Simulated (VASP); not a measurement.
# MoS2 in VASP: notebook

Aim: see how the results for MoS2 move with the level of theory and the settings. Levels: PBE, HSE06. Tasks: G0W0 quasiparticle levels, equation of state.

Everything below comes from runs of VASP 6.6.1. Logs are shortened: lines on timing, memory, paths and dates and some standing lists are left out, and cuts for length are marked.

## Step 1: The structure

The cell holds a slab with vacuum, 3 atoms: a = 3.184 Å, b = 3.184 Å, c = 17.335 Å, α = 90.00°, β = 90.00°, γ = 120.00°.

## Step 2: G0W0 quasiparticle levels, PBE

POSCAR reads:

```
MoS2
1.0
    3.1841260822      0.0000000000      0.0000000000
   -1.5920630411      2.7575340760      0.0000000000
    0.0000000000      0.0000000000     17.3345999500
Mo S
1 2
Direct
    0.0000000000      0.0000000000      0.0000000000
    0.3333333333      0.6666666667      0.9105070200
    0.3333333333      0.6666666667      0.0894929800
```

INCAR.step1 reads:

```
SYSTEM = MoS2
PREC = Accurate ; ENCUT = 500
EDIFF = 1E-8 ; ISMEAR = 0
SIGMA = 0.01 ; LREAL = .FALSE.
LASPH = .TRUE. ; NELM = 80
ALGO = Normal ; LWAVE = .TRUE.
LCHARG = .FALSE. ; GGA = PE
KPAR = 4
```

INCAR.step2 reads:

```
SYSTEM = MoS2
PREC = Accurate ; ENCUT = 500
EDIFF = 1E-8 ; ISMEAR = 0
SIGMA = 0.01 ; LREAL = .FALSE.
LASPH = .TRUE. ; NELM = 1
ALGO = Exact ; LWAVE = .TRUE.
LCHARG = .FALSE. ; GGA = PE
NBANDS = 433 ; LOPTICS = .TRUE.
ISTART = 1 ; KPAR = 4
```

INCAR.step3 reads:

```
SYSTEM = MoS2
PREC = Accurate ; ENCUT = 500
EDIFF = 1E-8 ; ISMEAR = 0
SIGMA = 0.01 ; LREAL = .FALSE.
LASPH = .TRUE. ; ALGO = EVGW0
LWAVE = .FALSE. ; LCHARG = .FALSE.
GGA = PE ; NELMGW = 1
NBANDS = 433 ; ENCUTGW = 120
NOMEGA = 50 ; PRECFOCK = Fast
ISTART = 1 ; NBANDSGW = 21
KPAR = 4
```

KPOINTS reads:

```
Automatic mesh
0
G
  4 4 1
  0 0 0
```

Potentials or basis: VASP PAW PBE potentials, release 64 (Mo_sv_GW, S_GW).

Command:

```bash
cat potpaw_PBE.64/Mo_sv_GW/POTCAR potpaw_PBE.64/S_GW/POTCAR > POTCAR
cp INCAR.step1 INCAR
mpirun -np 4 vasp_std > vasp.out
cp INCAR.step2 INCAR
mpirun -np 4 vasp_std > vasp.out
cp INCAR.step3 INCAR
mpirun -np 4 vasp_std > vasp.out
```

OUTCAR:

```text
SYSTEM = MoS2
   PREC = Accurate
   ENCUT = 500
   EDIFF = 1E-8
   ISMEAR = 0
   LREAL = .FALSE.
   LASPH = .TRUE.
   GGA = PE
   NELMGW = 1
   ENCUTGW = 120
   PRECFOCK = Fast
   ISTART = 1

 ion  position               nearest neighbor table
   1  0.000  0.000  0.000-   2 2.41   3 2.41   2 2.41   3 2.41   2 2.41   3 2.41
   2  0.333  0.667  0.911-   1 2.41   1 2.41   1 2.41
   3  0.333  0.667  0.089-   1 2.41   1 2.41   1 2.41

  LATTYP: Found a hexagonal cell.
 ALAT       =     3.1841260822
 C/A-ratio  =     5.4440683260

  Lattice vectors:

 A1 = (   3.1841260822,   0.0000000000,   0.0000000000)
 A2 = (  -1.5920630411,   2.7575340760,   0.0000000000)
 A3 = (   0.0000000000,   0.0000000000,  17.3345999500)

Analysis of symmetry for initial positions (statically):
=====================================================================
 Subroutine PRICEL returns:
 Original cell was already a primitive cell.

 Routine SETGRP: Setting up the symmetry group for a
 hexagonal supercell.

 Subroutine GETGRP returns: Found 12 space group operations
 (whereof 12 operations were pure point group operations)
 out of a pool of 24 trial point group operations.

The static configuration has the point symmetry D_3h.

Analysis of symmetry for dynamics (positions and initial velocities):
=====================================================================
 Subroutine PRICEL returns:
 Original cell was already a primitive cell.

 Routine SETGRP: Setting up the symmetry group for a
 hexagonal supercell.

 Subroutine GETGRP returns: Found 12 space group operations
 (whereof 12 operations were pure point group operations)
 out of a pool of 24 trial point group operations.

The dynamic configuration has the point symmetry D_3h.

 Subroutine INISYM returns: Found 12 space group operations
 (whereof 12 operations are pure point group operations),
 and found     1 'primitive' translations

----------------------------------------------------------------------------------------

                                     Primitive cell

  volume of cell :     152.2036

  direct lattice vectors                    reciprocal lattice vectors
     3.184126082  0.000000000  0.000000000     0.314057915  0.181321422  0.000000000
    -1.592063041  2.757534076  0.000000000     0.000000000  0.362642844  0.000000000
     0.000000000  0.000000000 17.334599950     0.000000000  0.000000000  0.057688092

  length of vectors
     3.184126082  3.184126082 17.334599950     0.362642844  0.362642844  0.057688092

  position of ions in fractional coordinates (direct lattice)
     0.000000000  0.000000000  0.000000000
     0.333333333  0.666666667  0.910507020
     0.333333333  0.666666667  0.089492980

  ion indices of the primitive-cell ions
   primitive index   ion index
                 1           1
                 2           2
                 3           3

----------------------------------------------------------------------------------------

 KPOINTS: Automatic mesh

Automatic generation of k-mesh.
 Grid dimensions read from file:
 generate k-points for:    4    4    1

 Generating k-lattice:

  Cartesian coordinates                     Fractional coordinates (reciprocal lattice)
     0.078514479  0.045330356  0.000000000     0.250000000  0.000000000  0.000000000
     0.000000000  0.090660711  0.000000000     0.000000000  0.250000000  0.000000000
     0.000000000  0.000000000  0.057688092     0.000000000  0.000000000  1.000000000

  Length of vectors
     0.090660711  0.090660711  0.057688092

  Shift w.r.t. Gamma in fractional coordinates (k-lattice)
     0.000000000  0.000000000  0.000000000

 Subroutine IBZKPT returns following result:
 ===========================================

 Found      4 irreducible k-points:

 Following reciprocal coordinates:
            Coordinates               Weight
  0.000000  0.000000  0.000000      1.000000
  0.250000  0.000000  0.000000      6.000000
  0.500000  0.000000  0.000000      3.000000
  0.250000  0.250000  0.000000      6.000000
   k-points           NKPTS =      4   k-points in BZ     NKDIM =     16   number of bands    NBANDS=    433
   number of dos      NEDOS =    301   number of ions     NIONS =      3
   total plane-waves  NPLWV =  72576
   dimension x,y,z NGX =    24 NGY =   24 NGZ =  126
   dimension x,y,z NGXF=    48 NGYF=   48 NGZF=  252
   ions per type =               1   2
   NGX,Y,Z   is equivalent  to a cutoff of  12.53, 12.53, 12.08 a.u.
   NGXF,Y,Z  is equivalent  to a cutoff of  25.06, 25.06, 24.17 a.u.
 SYSTEM =  MoS2
   PREC   = accura    normal or accurate (medium, high low for compatibility)
   ISTART =      1    job   : 0-new  1-cont  2-samecut
   ICHARG =      0    charge: 1-file 2-atom 10-const
   ISPIN  =      1    spin polarized calculation?
   LNONCOLLINEAR =      F non collinear calculations
   LSORBIT =      F    spin-orbit coupling
   LASPH  =      T    aspherical Exc in radial PAW
   ENCUT  =  500.0 eV  36.75 Ry    6.06 a.u.   5.81  5.81 31.60*2*pi/ulx,y,z
   NELM   =     60;   NELMIN=  2; NELMDL=  0     # of ELM steps
   EDIFF  = 0.1E-07   stopping-criterion for ELM
   LREAL  =      F    real-space projection
   EDIFFG = 0.1E-06   stopping-criterion for IOM
   NSW    =      0    number of steps for IOM
   IBRION =     -1    ionic relax: 0-MD 1-quasi-New 2-CG
   NFREE  =      0    steps in history (QN), initial steepest desc. (CG)
   ISIF   =      0    stress and relaxation
   ISYM   =      3    0-nonsym 1-usesym 2-fastsym
   POTIM  = 0.5000    time-step for ionic-motion
   TEBEG  =    0.0;   TEEND  =   0.0 temperature during run
   PSTRESS=    0.0 pullay stress
   NELECT =      26.0000    total number of electrons
   NUPDOWN=      -1.0000    fix difference up-down
   EMIN   =  10.00;   EMAX   =-10.00  energy-range for DOS
   EFERMI =   0.00;   METHOD = LEGACY
   ISMEAR =     0;   SIGMA  =   0.01  broadening in eV -4-tet -1-fermi 0-gaus
   EFERMI_NEDOS =   21; number of points for ismear=-14 and -15
   IALGO  =     38    algorithm
   IMIX   =      4    mixing-type and parameters
     AMIX     =   0.40;   BMIX     =  1.00
     AMIX_MAG =   1.60;   BMIX_MAG =  1.00
  volume/ion in A,a.u.               =      50.73       342.37
  Fermi-wavevector in a.u.,A,eV,Ry     =   0.908359  1.716550 11.226391  0.825116
  Thomas-Fermi vector in A             =   2.032276
   LORBIT       =      0    0 simple, 1 ext, 2 COOP (PROOUT), +10 PAW based schemes
   GGA     = PE    functional components
   LHFCALC =     T    Hartree Fock is set to
   PRECFOCK=fast      Normal, Fast or Accurate (Low or Medium for compatibility)
   ENCUT4O =  -1.0   cutoff for four orbital integrals eV
   NKREDX  =     1    reduce k-point grid by
   NKREDY  =     1    reduce k-point grid by
   NKREDZ  =     1    reduce k-point grid by
   AEXX    =    1.0000 exact exchange contribution
   HFSCREEN=    0.0000 screening length (either q_TF or 0.3 A-1)
   HFSCREENC=   0.0000 screening length for correlation (either q_TF or 0.3 A-1)
   ENCUTFOCK=  -1.0 apply spherical cutoff to Coloumb kernel
   IVDW    =     0    specifies the selected vdW correction
   LEPSILON=     F    determine dielectric tensor
   LRPA    =     F    only Hartree local field effects (RPA)
   LRPAFORCE           =     F    calculate RPA forces
   ENCUTGW             = 120.0    cutoff for response function in eV
   ENCUTGWSOFT         =  96.0    soft cutoff for Coulomb kernel in GW response function in eV
   ENCUTLF             =  -1.0    cutoff for local field effects
   NELMGW              =     1    number of iterations in solving QP/BSE equation
   NELMHF              =     1    number of iterations in the inner HF iteration
   NKREDLFX            =     1    NKREDLFY  =   1   NKREDLFZ  =   1
 non-spin polarized calculation
 Gauss-broadening in eV      SIGMA  =   0.01
  energy-cutoff  :      500.00
  volume of cell :      152.20
 maximum number of plane-waves:      3868
 NGX is ok and might be reduce to    24
  NGX = 14; NGY = 14; NGZ = 80
   NGX = 11   NGY = 11   NGZ = 63
 maximum number of plane-waves:       466
 NGX is ok and might be reduce to    14

 QP shifts <psi_nk| G(iteration)W_0 |psi_nk>: iteration 1
 for sc-GW calculations column KS-energies equals QP-energies in previous step
 and V_xc(KS)=  KS-energies - (<T + V_ion + V_H > + <T+V_H+V_ion>^1  + <V_x>^1)

 k-point   1 :       0.0000    0.0000    0.0000
  band No.  KS-energies  QP-energies   sigma(KS)   V_xc(KS)     V^pw_x(r,r')   Z            occupation Imag(sigma)

      1     -62.3235     -63.2206     -24.8687     -23.4096     -39.1984       0.6148       2.0000       2.2073
      2     -36.4540     -37.1777     -23.3868     -22.2875     -32.6778       0.6583       2.0000       1.5617
      3     -36.2595     -36.9365     -23.5420     -22.5094     -32.6200       0.6556       2.0000       1.2751
      4     -36.2595     -36.9365     -23.5420     -22.5094     -32.6200       0.6556       2.0000       1.2751
      5     -15.5675     -16.3122     -14.6026     -13.5251     -21.7000       0.6911       2.0000       1.7246
      6     -14.2276     -15.0501     -14.9708     -13.7918     -21.4786       0.6977       2.0000       1.5212
[... 13 lines left out ...]
     20       4.7291       5.1390      -8.7129      -9.2071      -4.9490       0.8294       0.0000      -0.2540
     21       5.3843       5.0669      -3.6052      -3.2469      -1.5219       0.8857       0.0000      -0.1763

 k-point   2 :       0.2500    0.0000    0.0000
  band No.  KS-energies  QP-energies   sigma(KS)   V_xc(KS)     V^pw_x(r,r')   Z            occupation Imag(sigma)

      1     -62.3048     -63.2100     -24.8876     -23.4246     -39.1961       0.6187       2.0000       2.2000
      2     -36.4480     -37.1189     -23.3566     -22.3317     -32.6278       0.6547       2.0000       1.4459
      3     -36.4168     -37.1451     -23.4332     -22.3299     -32.6885       0.6601       2.0000       1.5078
      4     -36.3027     -36.9785     -23.5030     -22.4723     -32.6262       0.6556       2.0000       1.3085
      5     -14.7464     -15.5178     -14.9458     -13.8343     -21.6578       0.6941       2.0000       1.5346
      6     -13.9016     -14.6975     -15.1283     -13.9881     -21.5511       0.6980       2.0000       1.4560
[... 13 lines left out ...]
     20       6.3086       5.9612      -3.7422      -3.3507      -1.5694       0.8871       0.0000      -0.2009
     21       7.1632       7.7868      -9.4355     -10.1990      -5.0851       0.8168       0.0000      -0.4388

 k-point   3 :       0.5000    0.0000    0.0000
  band No.  KS-energies  QP-energies   sigma(KS)   V_xc(KS)     V^pw_x(r,r')   Z            occupation Imag(sigma)

      1     -62.2861     -63.2017     -24.9069     -23.4396     -39.1937       0.6240       2.0000       2.1922
      2     -36.6310     -37.2932     -23.1792     -22.1653     -32.6457       0.6530       2.0000       1.6098
      3     -36.3790     -37.1123     -23.4793     -22.3729     -32.6939       0.6628       2.0000       1.4526
      4     -36.3456     -37.0181     -23.4633     -22.4359     -32.6370       0.6545       2.0000       1.3422
      5     -13.7114     -14.4845     -15.4577     -14.3554     -21.7380       0.7013       2.0000       1.3271
      6     -13.5090     -14.2674     -15.3636     -14.2803     -21.6850       0.7001       2.0000       1.3788
[... 13 lines left out ...]
     20       6.7976       7.4582      -9.1768      -9.9892      -4.8115       0.8131       0.0000      -0.4410
     21       7.5209       7.9922      -7.8013      -8.3736      -3.9210       0.8234       0.0000      -0.4437

 k-point   4 :       0.2500    0.2500    0.0000
  band No.  KS-energies  QP-energies   sigma(KS)   V_xc(KS)     V^pw_x(r,r')   Z            occupation Imag(sigma)

      1     -62.2861     -63.1983     -24.9062     -23.4396     -39.1939       0.6220       2.0000       2.1929
      2     -36.5630     -37.2285     -23.2450     -22.2284     -32.6333       0.6547       2.0000       1.5460
      3     -36.4160     -37.0903     -23.3966     -22.3675     -32.6365       0.6553       2.0000       1.4087
      4     -36.3790     -37.1106     -23.4799     -22.3727     -32.6962       0.6608       2.0000       1.4536
      5     -13.7379     -14.5173     -15.4351     -14.3235     -21.7086       0.7012       2.0000       1.3299
      6     -13.4864     -14.2507     -15.3717     -14.2832     -21.6818       0.7021       2.0000       1.3723
[... 13 lines left out ...]
     20       7.1944       7.4216      -5.5238      -5.7924      -2.3866       0.8460       0.0000      -0.3063
     21       7.8375       8.0154      -5.8640      -6.0714      -2.7458       0.8576       0.0000      -0.3498
```

Run time: 3.2 min. Hardware: 4 MPI ranks of Intel Xeon 6975P-C (Granite Rapids), shared host; peak memory 2.1 GiB.

Results:

- Band gap on the k mesh, mean-field level: 2.14 eV, indirect (least direct gap 2.72 eV)
- Quasiparticle gap: 3.40 eV
- Least direct quasiparticle gap: 3.99 eV

Caveat: the k mesh is coarse (spacing up to 0.57 Å⁻¹), so the values aren't converged; screening cutoff and mesh are small and nothing is extrapolated, so the quasiparticle values aren't converged.

[end of part 1 of 2]

Follow-up:

There is a fault in the input of one of the VASP runs behind these results (MoS2, GW on PBE, 4×4×1 mesh). The frequency grid, with NOMEGA = 50 and OMEGAMAX left to VASP, is too coarse. By default VASP stretches the grid to reach the deepest valence level, and Mo_sv_GW holds deep semicore states, so few points are left for the transitions near the gap.

The run was repeated with these lines in the INCAR, all else as before:

```
NOMEGA = 96
OMEGAMAX = 30
```

A third run, with NOMEGA = 192, tests whether that is enough.

|  | first run | second run | third run |
| --- | --- | --- | --- |
| quasiparticle gap (eV) | 3.40 | 3.16 | 3.14 |
| least direct quasiparticle gap (eV) | 3.99 | 3.75 | 3.74 |

The coarse grid made the gap 0.24 eV wider than the second run's. Refining further moves it by only 0.02 eV, so about 3.14 eV is the value to keep from these settings. The k mesh, the bands and the response cutoff are unchanged, so this says nothing about their convergence.

All runs used VASP 6.6.1, the later ones in a build with local bug fixes that don't change this comparison. The second took 12 min on one core of an Intel Xeon 6975P-C, on a shared host.
